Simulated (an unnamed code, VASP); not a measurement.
# InTe in two plane-wave programs, part 2 of 2

One calculation is typed for both programs; each brings its own data sets. How far apart do they land? The cell is taken from a series of runs on this material, whose earlier steps may have relaxed, scaled, displaced or heated it; both programs get it as it stands.

VASP 6.6.1 and the unnamed code.

So far: The structure; the unnamed code: zone-centre phonons, PBE.

### 3. VASP: zone-centre phonons, PBE

Level of this step: PBE; plane waves and PAW (In_d, Te) (VASP).

The same cell, functional and mesh now go to VASP, with its own data sets.

Lines of VASP's logs that name or quote its potential files are left out.

INCAR reads:

```
SYSTEM = InTe
PREC = Accurate
ENCUT = 500
EDIFF = 1E-08
NELM = 120
ISMEAR = 0
SIGMA = 0.01
LREAL = .FALSE.
ALGO = Normal
GGA = PE
NBANDS = 25
LORBIT = 11
LWAVE = .FALSE.
LCHARG = .FALSE.
ISIF = 2
IBRION = 8
LASPH = .TRUE.
GGA_COMPAT = .FALSE.
EFERMI = MIDGAP
NELMDL = -8
KPAR = 2
```

POSCAR reads:

```
InTe
1.0
    4.2517421618      0.0000000000      0.0000000000
   -2.1258710809      3.6821167225      0.0000000000
    0.0000000000      0.0000000000     34.5000080000
In Te
2 2
Direct
    0.3333333333      0.6666666667      0.3596052784
    0.3333333333      0.6666666667      0.2780757331
    0.6666666666      0.3333333334      0.4017233045
    0.6666666666      0.3333333334      0.2359577070
```

KPOINTS reads:

```
Automatic mesh
0
Gamma
9 9 1
0 0 0
```

Potentials, in the order of the species: In_d and Te (PBE family, release 64).

Started as:

```sh
mpirun -np 2 vasp_std
```

Numbers of over 12 decimals in the logs are rounded to 6 here.

The log of the run:

```text
[banner, memory and clock lines left out]
running    2 mpi-ranks, on    1 nodes
 distrk:  each k-point on    1 cores,    2 groups
 distr:  one band on    1 cores,    1 groups

 POSCAR found type information on POSCAR InTe
 POSCAR found :  2 types and       4 ions
 LDA part: xc-table for (Slater+PW92), standard interpolation
 POSCAR, INCAR and KPOINTS ok, starting setup
 FFT: planning ... GRIDC
 FFT: planning ... GRID_SOFT
 FFT: planning ... GRID
 WAVECAR not read
 entering main loop
       N       E                     dE             d eps       ncg     rms          rms(c)
DAV:   1     0.275713975719E+03    0.27571E+03   -0.14002E+04   688   0.109E+03
DAV:   2     0.122686586054E+02   -0.26345E+03   -0.26047E+03   717   0.274E+02
DAV:   3    -0.119912657974E+02   -0.24260E+02   -0.24182E+02   775   0.109E+02
DAV:   4    -0.128905064256E+02   -0.89924E+00   -0.89884E+00   818   0.251E+01
DAV:   5    -0.129124654868E+02   -0.21959E-01   -0.21958E-01   951   0.364E+00
DAV:   6    -0.129131832739E+02   -0.71779E-03   -0.71778E-03   927   0.517E-01
DAV:   7    -0.129132079401E+02   -0.24666E-04   -0.24666E-04   943   0.940E-02
DAV:   8    -0.129132091517E+02   -0.12117E-05   -0.12116E-05   927   0.189E-02    0.762E+00
DAV:   9    -0.127347358813E+02    0.17847E+00   -0.39066E-01   792   0.786E+00    0.483E+00
DAV:  10    -0.127167783350E+02    0.17958E-01   -0.29467E-01   913   0.405E+00    0.110E+00
DAV:  11    -0.127121746514E+02    0.46037E-02   -0.26234E-02   815   0.185E+00    0.720E-01
DAV:  12    -0.127122249554E+02   -0.50304E-04   -0.34213E-03   839   0.373E-01    0.269E-01
DAV:  13    -0.127123311258E+02   -0.10617E-03   -0.47317E-04   783   0.135E-01    0.590E-02
DAV:  14    -0.127123649299E+02   -0.33804E-04   -0.16715E-04   749   0.661E-02    0.370E-02
[...]
DAV:  23    -0.127126638203E+02   -0.34181E-05   -0.11665E-07   600   0.770E-04    0.244E-04
DAV:  24    -0.127126649837E+02   -0.11635E-05   -0.12438E-08   532   0.573E-04    0.157E-04
DAV:  25    -0.127126657718E+02   -0.78804E-06   -0.75615E-09   515   0.232E-04    0.971E-05
DAV:  26    -0.127126661703E+02   -0.39859E-06   -0.10933E-09   491   0.131E-04    0.753E-05
DAV:  27    -0.127126664664E+02   -0.29610E-06   -0.18848E-09   500   0.208E-04    0.612E-05
DAV:  28    -0.127126665012E+02   -0.34759E-07    0.24556E-09   519   0.153E-04    0.283E-05
DAV:  29    -0.127126665136E+02   -0.12357E-07    0.25663E-09   403   0.708E-05    0.189E-05
DAV:  30    -0.127126665230E+02   -0.94069E-08    0.25613E-09   432   0.375E-05
   1 F= -.12712667E+02 E0= -.12712667E+02  d E =0.000000E+00
 Linear response reoptimize wavefunctions to high precision
DAV:   1    -0.127126665253E+02   -0.23419E-08    0.26003E-09   439   0.227E-05
DAV:   2    -0.127126665253E+02   -0.72760E-11    0.26153E-09   383   0.134E-05
DAV:   3    -0.127126665254E+02   -0.12369E-09    0.25935E-09   370   0.971E-06
 Linear response DOF=           4
 Linear response progress:
  Degree of freedom:   1/  4
       N       E                     dE             d eps       ncg     rms          rms(c)
RMM:   1    -0.231624335592E+00   -0.23162E+00   -0.11874E-01  2953   0.419E+00
RMM:   2    -0.234164146960E+00   -0.25398E-02   -0.15466E-02  3413   0.898E-01    0.930E-02
RMM:   3    -0.234207694119E+00   -0.43547E-04   -0.18808E-03  3707   0.290E-01    0.422E-02
RMM:   4    -0.234077638386E+00    0.13006E-03   -0.16869E-04  3840   0.993E-02    0.271E-02
RMM:   5    -0.234052030882E+00    0.25608E-04   -0.21125E-05  3814   0.371E-02    0.556E-03
RMM:   6    -0.234038003445E+00    0.14027E-04    0.11556E-06  4047   0.143E-02    0.169E-03
RMM:   7    -0.234035195427E+00    0.28080E-05    0.36739E-06  4058   0.514E-03    0.801E-04
RMM:   8    -0.234032270262E+00    0.29252E-05    0.25176E-06  3960   0.237E-03    0.180E-04
RMM:   9    -0.234032517005E+00   -0.24674E-06    0.52573E-07  4292   0.107E-03    0.195E-04
RMM:  10    -0.234032446590E+00    0.70415E-07    0.98608E-07  4329   0.573E-04    0.186E-04
RMM:  11    -0.234032470075E+00   -0.23485E-07    0.51978E-07  4102   0.330E-04    0.657E-05
RMM:  12    -0.234032610996E+00   -0.14092E-06    0.16115E-07  4045   0.199E-04    0.454E-05
RMM:  13    -0.234032565093E+00    0.45902E-07    0.18835E-07  4094   0.128E-04    0.176E-05
RMM:  14    -0.234032559796E+00    0.52971E-08    0.10883E-07  4244   0.852E-05    0.160E-05
RMM:  15    -0.234032569672E+00   -0.98754E-08    0.93992E-08  4108   0.592E-05    0.229E-05
 first order change of Fermi-energy  -0.23840E+00
 force on displaced ion       1 direction 1 :  -4.305   0.000   0.000
 Linear response progress:
  Degree of freedom:   2/  4
       N       E                     dE             d eps       ncg     rms          rms(c)
RMM:   1    -0.248797066519E+00   -0.24880E+00   -0.12366E-01   855   0.422E+00
RMM:   2    -0.251469971419E+00   -0.26729E-02   -0.22038E-02   975   0.103E+00    0.128E-01
RMM:   3    -0.251276435596E+00    0.19354E-03   -0.23937E-03  1109   0.359E-01    0.605E-02
[... 12 lines left out ...]
RMM:  16    -0.250902554220E+00    0.56323E-07   -0.17679E-07  1137   0.125E-04    0.601E-04
RMM:  17    -0.250902465228E+00    0.88992E-07   -0.49849E-08  1154   0.775E-05    0.468E-04
RMM:  18    -0.250902177640E+00    0.28759E-06    0.17517E-08  1073   0.839E-05    0.156E-04
RMM:  19    -0.250902039140E+00    0.13850E-06    0.11836E-07  1133   0.661E-05    0.497E-05
RMM:  20    -0.250902017714E+00    0.21426E-07   -0.28660E-08  1129   0.415E-05    0.685E-05
RMM:  21    -0.250902012745E+00    0.49690E-08    0.20122E-08  1151   0.313E-05    0.675E-05
 first order change of Fermi-energy  -0.50515E+00
 force on displaced ion       1 direction 3 :   0.000  -0.000 -10.363
 Linear response progress:
  Degree of freedom:   3/  4
       N       E                     dE             d eps       ncg     rms          rms(c)
RMM:   1    -0.467392680988E-01   -0.46739E-01    0.53224E-02  3946   0.104E+00
RMM:   2    -0.448795177995E-01    0.18598E-02    0.71613E-04  3394   0.415E-01    0.968E-02
RMM:   3    -0.455055419632E-01   -0.62602E-03   -0.12830E-03  3916   0.152E-01    0.420E-02
RMM:   4    -0.456162249575E-01   -0.11068E-03   -0.10162E-04  3827   0.562E-02    0.263E-02
RMM:   5    -0.456781041472E-01   -0.61879E-04   -0.11973E-05  3821   0.214E-02    0.756E-03
RMM:   6    -0.456832066437E-01   -0.51025E-05   -0.52225E-07  3886   0.756E-03    0.328E-03
RMM:   7    -0.456794515131E-01    0.37551E-05   -0.55771E-07  3775   0.322E-03    0.558E-04
RMM:   8    -0.456804929282E-01   -0.10414E-05   -0.66022E-07  4008   0.101E-03    0.540E-04
RMM:   9    -0.456805041080E-01   -0.11180E-07    0.22385E-07  4352   0.377E-04    0.570E-04
RMM:  10    -0.456807972307E-01   -0.29312E-06    0.45324E-08  3678   0.201E-04    0.109E-03
RMM:  11    -0.456808297865E-01   -0.32556E-07   -0.10403E-08  3336   0.298E-04    0.404E-04
RMM:  12    -0.456808243002E-01    0.54863E-08    0.63278E-08  3984   0.946E-05    0.257E-04
 first order change of Fermi-energy   0.23838E+00
 force on displaced ion       3 direction 1 :  -4.373  -0.001  -0.000
 Linear response progress:
  Degree of freedom:   4/  4
       N       E                     dE             d eps       ncg     rms          rms(c)
RMM:   1    -0.730435563173E-01   -0.73044E-01    0.66069E-02  1132   0.109E+00
RMM:   2    -0.715155961550E-01    0.15280E-02    0.15869E-04   959   0.438E-01    0.105E-01
RMM:   3    -0.717236330994E-01   -0.20804E-03   -0.13760E-03  1066   0.194E-01    0.519E-02
RMM:   4    -0.716660524948E-01    0.57581E-04   -0.16494E-04  1151   0.625E-02    0.348E-02
RMM:   5    -0.715981461393E-01    0.67906E-04   -0.26502E-05  1109   0.367E-02    0.901E-03
RMM:   6    -0.715940530922E-01    0.40930E-05   -0.53636E-06  1145   0.122E-02    0.912E-03
RMM:   7    -0.715934733462E-01    0.57975E-06   -0.18319E-07  1163   0.357E-03    0.957E-03
RMM:   8    -0.715948498577E-01   -0.13765E-05   -0.19953E-06  1088   0.135E-03    0.101E-02
 first order change of Fermi-energy  -0.22294E-01
 force on displaced ion       3 direction 3 :  -0.000   0.000  -6.252
 Linear response finished
```

Parts of OUTCAR (step 3):

```text
ion  position               nearest neighbor table
   1  0.333  0.667  0.360-   2 2.81   3 2.85   3 2.85   3 2.85
   2  0.333  0.667  0.278-   1 2.81   4 2.85   4 2.85   4 2.85
   3  0.667  0.333  0.402-   1 2.85   1 2.85   1 2.85
   4  0.667  0.333  0.236-   2 2.85   2 2.85   2 2.85

  LATTYP: Found a hexagonal cell.
 ALAT       =     4.2517421618
 C/A-ratio  =     8.1143227146

 Subroutine GETGRP returns: Found 12 space group operations
 (whereof  6 operations were pure point group operations)

The static configuration has the point symmetry C_3v.
 The point group associated with its full space group is D_3h.

 Found     12 irreducible k-points:

   k-points           NKPTS =     12   k-points in BZ     NKDIM =     12   number of bands    NBANDS=     25

   dimension x,y,z NGX =    32 NGY =   32 NGZ =  252
   dimension x,y,z NGXF=    64 NGYF=   64 NGZF=  504

   ENCUT  =  500.0 eV  36.75 Ry    6.06 a.u.   7.75  7.75 62.90*2*pi/ulx,y,z

   NELECT =      38.0000    total number of electrons

 k-points in reciprocal lattice and weights: Automatic mesh
   0.00000000  0.00000000  0.00000000       0.012
   0.11111111  0.00000000  0.00000000       0.074
   0.22222222  0.00000000  0.00000000       0.074
   0.33333333  0.00000000  0.00000000       0.074
   0.44444444  0.00000000  0.00000000       0.074
   0.11111111  0.11111111  0.00000000       0.074
   0.22222222  0.11111111  0.00000000       0.148
   0.33333333  0.11111111  0.00000000       0.148
   0.44444444  0.11111111  0.00000000       0.074
   0.22222222  0.22222222  0.00000000       0.074
   0.33333333  0.22222222  0.00000000       0.148
   0.33333333  0.33333333  0.00000000       0.025

 average (electrostatic) potential at core
       1-103.6311       2-103.6311       3 -96.4720       4 -96.4720

  Total        1.7266857      1.7266857      0.0242175      0.0000000      0.0000000      0.0000000
  in kB        5.1220075      5.1220075      0.0718385      0.0000000      0.0000000      0.0000000
  external PRESSURE =       3.4386178 kB  Pullay stress =       0.0000000 kB

  energy-cutoff  :      500.00
  volume of cell :      540.11
      direct lattice vectors                 reciprocal lattice vectors
     4.251742162  0.000000000  0.000000000     0.235197705  0.135791458  0.000000000
    -2.125871081  3.682116722  0.000000000     0.000000000  0.271582917  0.000000000
     0.000000000  0.000000000 34.500008000     0.000000000  0.000000000  0.028985501

 POSITION                                       TOTAL-FORCE (eV/Angst)
 -----------------------------------------------------------------------------------
     -0.00000      2.45474     12.40638         0.000000     -0.000000     -0.009620
     -0.00000      2.45474      9.59362         0.000000     -0.000000      0.009620
      2.12587      1.22737     13.85946        -0.000000      0.000000      0.012766
      2.12587      1.22737      8.14054        -0.000000      0.000000     -0.012766
 -----------------------------------------------------------------------------------
    total drift:                               -0.000000      0.000000      0.000026

 Eigenvectors and eigenvalues of the dynamical matrix
 ----------------------------------------------------

   1 f  =    6.085773 THz    38.238038 2PiTHz  202.999530 cm-1    25.168723 meV
             X         Y         Z           dx          dy          dz
     -0.000000  2.454744 12.406385     0.000000    0.000000    0.641101
     -0.000000  2.454744  9.593615     0.000000    0.000000   -0.641101
      2.125871  1.227372 13.859457    -0.000000   -0.000000   -0.298311
      2.125871  1.227372  8.140543    -0.000000   -0.000000    0.298311

   2 f  =    4.940425 THz    31.041605 2PiTHz  164.794833 cm-1    20.431946 meV
             X         Y         Z           dx          dy          dz
     -0.000000  2.454744 12.406385     0.000000    0.000000    0.505889
     -0.000000  2.454744  9.593615     0.000000    0.000000    0.505889
      2.125871  1.227372 13.859457    -0.000000   -0.000000   -0.494041
      2.125871  1.227372  8.140543    -0.000000   -0.000000   -0.494041

   3 f  =    4.194547 THz    26.355116 2PiTHz  139.915028 cm-1    17.347245 meV
             X         Y         Z           dx          dy          dz
     -0.000000  2.454744 12.406385    -0.000003   -0.513650    0.000000
     -0.000000  2.454744  9.593615    -0.000003   -0.513650    0.000000
      2.125871  1.227372 13.859457     0.000003    0.485967   -0.000000
      2.125871  1.227372  8.140543     0.000003    0.485967    0.000000

   4 f  =    4.194547 THz    26.355116 2PiTHz  139.915028 cm-1    17.347245 meV
             X         Y         Z           dx          dy          dz
     -0.000000  2.454744 12.406385     0.513650   -0.000003    0.000000
     -0.000000  2.454744  9.593615     0.513650   -0.000003   -0.000000
      2.125871  1.227372 13.859457    -0.485967    0.000003    0.000000
      2.125871  1.227372  8.140543    -0.485967    0.000003    0.000000

   5 f  =    4.071876 THz    25.584348 2PiTHz  135.823147 cm-1    16.839916 meV
             X         Y         Z           dx          dy          dz
     -0.000000  2.454744 12.406385    -0.000002    0.509477    0.000000
     -0.000000  2.454744  9.593615     0.000002   -0.509477    0.000000
      2.125871  1.227372 13.859457     0.000002   -0.490340   -0.000000
      2.125871  1.227372  8.140543    -0.000002    0.490340    0.000000

   6 f  =    4.071876 THz    25.584348 2PiTHz  135.823147 cm-1    16.839916 meV
             X         Y         Z           dx          dy          dz
     -0.000000  2.454744 12.406385    -0.509477   -0.000002    0.000000
     -0.000000  2.454744  9.593615     0.509477    0.000002    0.000000
      2.125871  1.227372 13.859457     0.490340    0.000002    0.000000
      2.125871  1.227372  8.140543    -0.490340   -0.000002    0.000000

   7 f  =    2.573544 THz    16.170054 2PiTHz   85.844190 cm-1    10.643318 meV
             X         Y         Z           dx          dy          dz
     -0.000000  2.454744 12.406385    -0.000000   -0.000000   -0.298311
     -0.000000  2.454744  9.593615     0.000000    0.000000    0.298311
      2.125871  1.227372 13.859457    -0.000000   -0.000000   -0.641101
      2.125871  1.227372  8.140543     0.000000    0.000000    0.641101

   8 f  =    0.949491 THz     5.965826 2PiTHz   31.671599 cm-1     3.926776 meV
             X         Y         Z           dx          dy          dz
     -0.000000  2.454744 12.406385     0.000099   -0.490340    0.000000
     -0.000000  2.454744  9.593615    -0.000099    0.490340   -0.000000
      2.125871  1.227372 13.859457     0.000103   -0.509477    0.000000
      2.125871  1.227372  8.140543    -0.000103    0.509477   -0.000000

   9 f  =    0.949491 THz     5.965826 2PiTHz   31.671599 cm-1     3.926776 meV
             X         Y         Z           dx          dy          dz
     -0.000000  2.454744 12.406385     0.490340    0.000099    0.000000
     -0.000000  2.454744  9.593615    -0.490340   -0.000099    0.000000
      2.125871  1.227372 13.859457     0.509477    0.000103    0.000000
      2.125871  1.227372  8.140543    -0.509477   -0.000103    0.000000

  10 f/i=    0.005519 THz     0.034676 2PiTHz    0.184091 cm-1     0.022824 meV
             X         Y         Z           dx          dy          dz
     -0.000000  2.454744 12.406385     0.103053    0.474914   -0.000000
     -0.000000  2.454744  9.593615     0.103053    0.474914   -0.000000
      2.125871  1.227372 13.859457     0.108923    0.501968   -0.000000
      2.125871  1.227372  8.140543     0.108923    0.501968   -0.000000

  11 f/i=    0.005519 THz     0.034676 2PiTHz    0.184091 cm-1     0.022824 meV
             X         Y         Z           dx          dy          dz
     -0.000000  2.454744 12.406385     0.474914   -0.103053   -0.000000
     -0.000000  2.454744  9.593615     0.474914   -0.103053   -0.000000
      2.125871  1.227372 13.859457     0.501968   -0.108923   -0.000000
      2.125871  1.227372  8.140543     0.501968   -0.108923   -0.000000

  12 f/i=    0.071755 THz     0.450848 2PiTHz    2.393477 cm-1     0.296753 meV
             X         Y         Z           dx          dy          dz
     -0.000000  2.454744 12.406385     0.000000    0.000000    0.494041
     -0.000000  2.454744  9.593615     0.000000    0.000000    0.494041
      2.125871  1.227372 13.859457     0.000000    0.000000    0.505889
      2.125871  1.227372  8.140543     0.000000    0.000000    0.505889

 ELASTIC MODULI CONTR FROM IONIC RELAXATION (kBar)
 Direction    XX          YY          ZZ          XY          YZ          ZX
 --------------------------------------------------------------------------------
 XX         -59.0983    -16.7658    -37.8240     -0.0000     -0.0000     -0.0000
 YY         -16.7658    -59.0983    -37.8240      0.0000      0.0000     -0.0000
 ZZ         -37.8240    -37.8240   -155.6203     -0.0000     -0.0000     -0.0000
 XY          -0.0000      0.0000     -0.0000    -21.1663      0.0000     -0.0000
 YZ          -0.0000      0.0000     -0.0000      0.0000    -49.0222      0.0000
 ZX          -0.0000     -0.0000     -0.0000     -0.0000      0.0000    -98.0846
 --------------------------------------------------------------------------------
```

### 4. Comparison

Known differences besides the potentials themselves: fixed occupations in the unnamed code, narrow Gaussian smearing in VASP; the unnamed code cuts the interaction across the vacuum, VASP repeats the sheet without a dipole correction; the data sets hold 58 valence electrons in the unnamed code (on its PAW soft_1 files) and 38 in VASP; the cutoff is 420 eV in the unnamed code and 500 eV in VASP. Total energies have different zeros and are not compared.

Compared:

```tsv
quantity	unnamed code	VASP	difference
optical mode 1 to 2 (cm⁻¹)	31.2	31.7	-0.5
optical mode 3 (cm⁻¹)	82.3	85.8	-4.11 %
optical mode 4 to 5 (cm⁻¹)	135.6	135.8	-0.18 %
optical mode 6 to 7 (cm⁻¹)	139.7	139.9	-0.18 %
optical mode 8 (cm⁻¹)	162.6	164.8	-1.34 %
optical mode 9 (cm⁻¹)	202.3	203.0	-0.32 %
```

Modes are paired by rising frequency, not by their patterns, so a pair may set unlike modes beside each other; they are those without the splitting of longitudinal modes. Where the cell holds vacuum, a pressure given here is an average over it and none of the material.

### 5. What came out

```json
{"r.m.s. difference of the optical zone-centre modes, each program's sorted by frequency (zone-centre phonons, PBE)": "1.4 cm⁻¹", "difference in optical mode 3 (zone-centre phonons, PBE)": "-4.1 %"}
```

In words: The r.m.s. difference of the optical zone-centre modes, each program's sorted by frequency is 1.4 cm⁻¹ (zone-centre phonons, PBE). The data sets hold unlike numbers of valence electrons (58 in the unnamed code and 38 in VASP), so part of the differences may come from the potentials. Among the rows given in per cent, the largest difference of the zone-centre phonons, PBE pair is in optical mode 3, -4.1 %. Such differences can come from data sets, numerical settings and the points named under the comparisons, not from the functional's error against experiment.

### Going back: a response cycle that ended early

In VASP's phonon run in step 3 each displacement has its own self-consistent cycle. One of them ended on this line, before its energy had settled to EDIFF = 1e-08 eV:

```text
RMM:   8    -0.715948498577E-01   -0.13765E-05   -0.19953E-06  1088   0.135E-03    0.101E-02
```

The run still ends normally, so only the cycles show it.

Below, "first run" is VASP's phonon run in step 3. The first tests have a tighter EDIFF and a higher NELM, and NELMIN forces more steps. The cycles then converge, but can't meet a still tighter EDIFF that would test it, so the last two rows take finite displacements (IBRION = 6) of two sizes, which need no response cycle. Changes from the first run's INCAR to the rerun's:

```diff
-EDIFF = 1E-08
+EDIFF = 1E-09
-IBRION = 8
+IBRION = 6
-KPAR = 2
+KPAR = 8
+NFREE = 2
+NSW = 1
+POTIM = 0.01
```

KPAR sets how the ranks divide the work, and VASP may round the number of bands up to suit it. The runs side by side (optical modes are numbered from each first run's own lowest and followed by their patterns; imaginary ones are negative):

| run | IBRION | EDIFF (eV) | NELMIN | step (Å) | size of the largest translation's frequency (cm⁻¹) | optical mode 3 (cm⁻¹) | optical mode 8 (cm⁻¹) |
| --- | --- | --- | --- | --- | --- | --- | --- |
| first run | 8 | 1e-08 | 2 | - | 2.4 | 85.8 | 164.8 |
| the same again | 8 | 1e-08 | 2 | - | 0.2 | 82.4 | 162.6 |
| test | 8 | 1e-09 | 20 | - | 0.2 | 82.4 | 162.6 |
| test | 6 | 1e-09 | 2 | 0.02 | 0.1 | 82.4 | 162.6 |
| rerun | 6 | 1e-09 | 2 | 0.01 | 0.2 | 82.4 | 162.6 |

The unchanged repeat, made with another build, differs from the first run in optical mode 3. The last two rows agree within 0.1 cm⁻¹, so the tabulated values have converged to about that. The first run was on 2 MPI ranks of AMD EPYC 9R45 (Zen 5), shared host. The later ones used another build of VASP 6.6.1, on AMD EPYC (Zen 3 and Zen 4) in virtual machines on shared hosts, so their times compare only roughly.

The size of the largest translation's frequency goes from 2.4 to 0.2 cm⁻¹, optical mode 3 goes from 85.8 to 82.4 cm⁻¹ (-4.0 %) and optical mode 8 goes from 164.8 to 162.6 cm⁻¹ (-1.4 %). The new values replace that run's, also where it is compared with anything else. Its k mesh is unchanged.

[Lines on the potential files, build, host, timing and source positions are cut from VASP's logs without a mark.]

[Logs are printed without paths, hosts, clocks, repeated set-up lines and the standing remarks that a program may print on its own settings, such as how far it seeks lower states.]

[Hosts, paths, dates, database ids (printed as entryN), source tags and the programs' standing remarks are cut or masked in the printed files.]

[VASP runs that did not converge can be left out without a line of their own.]
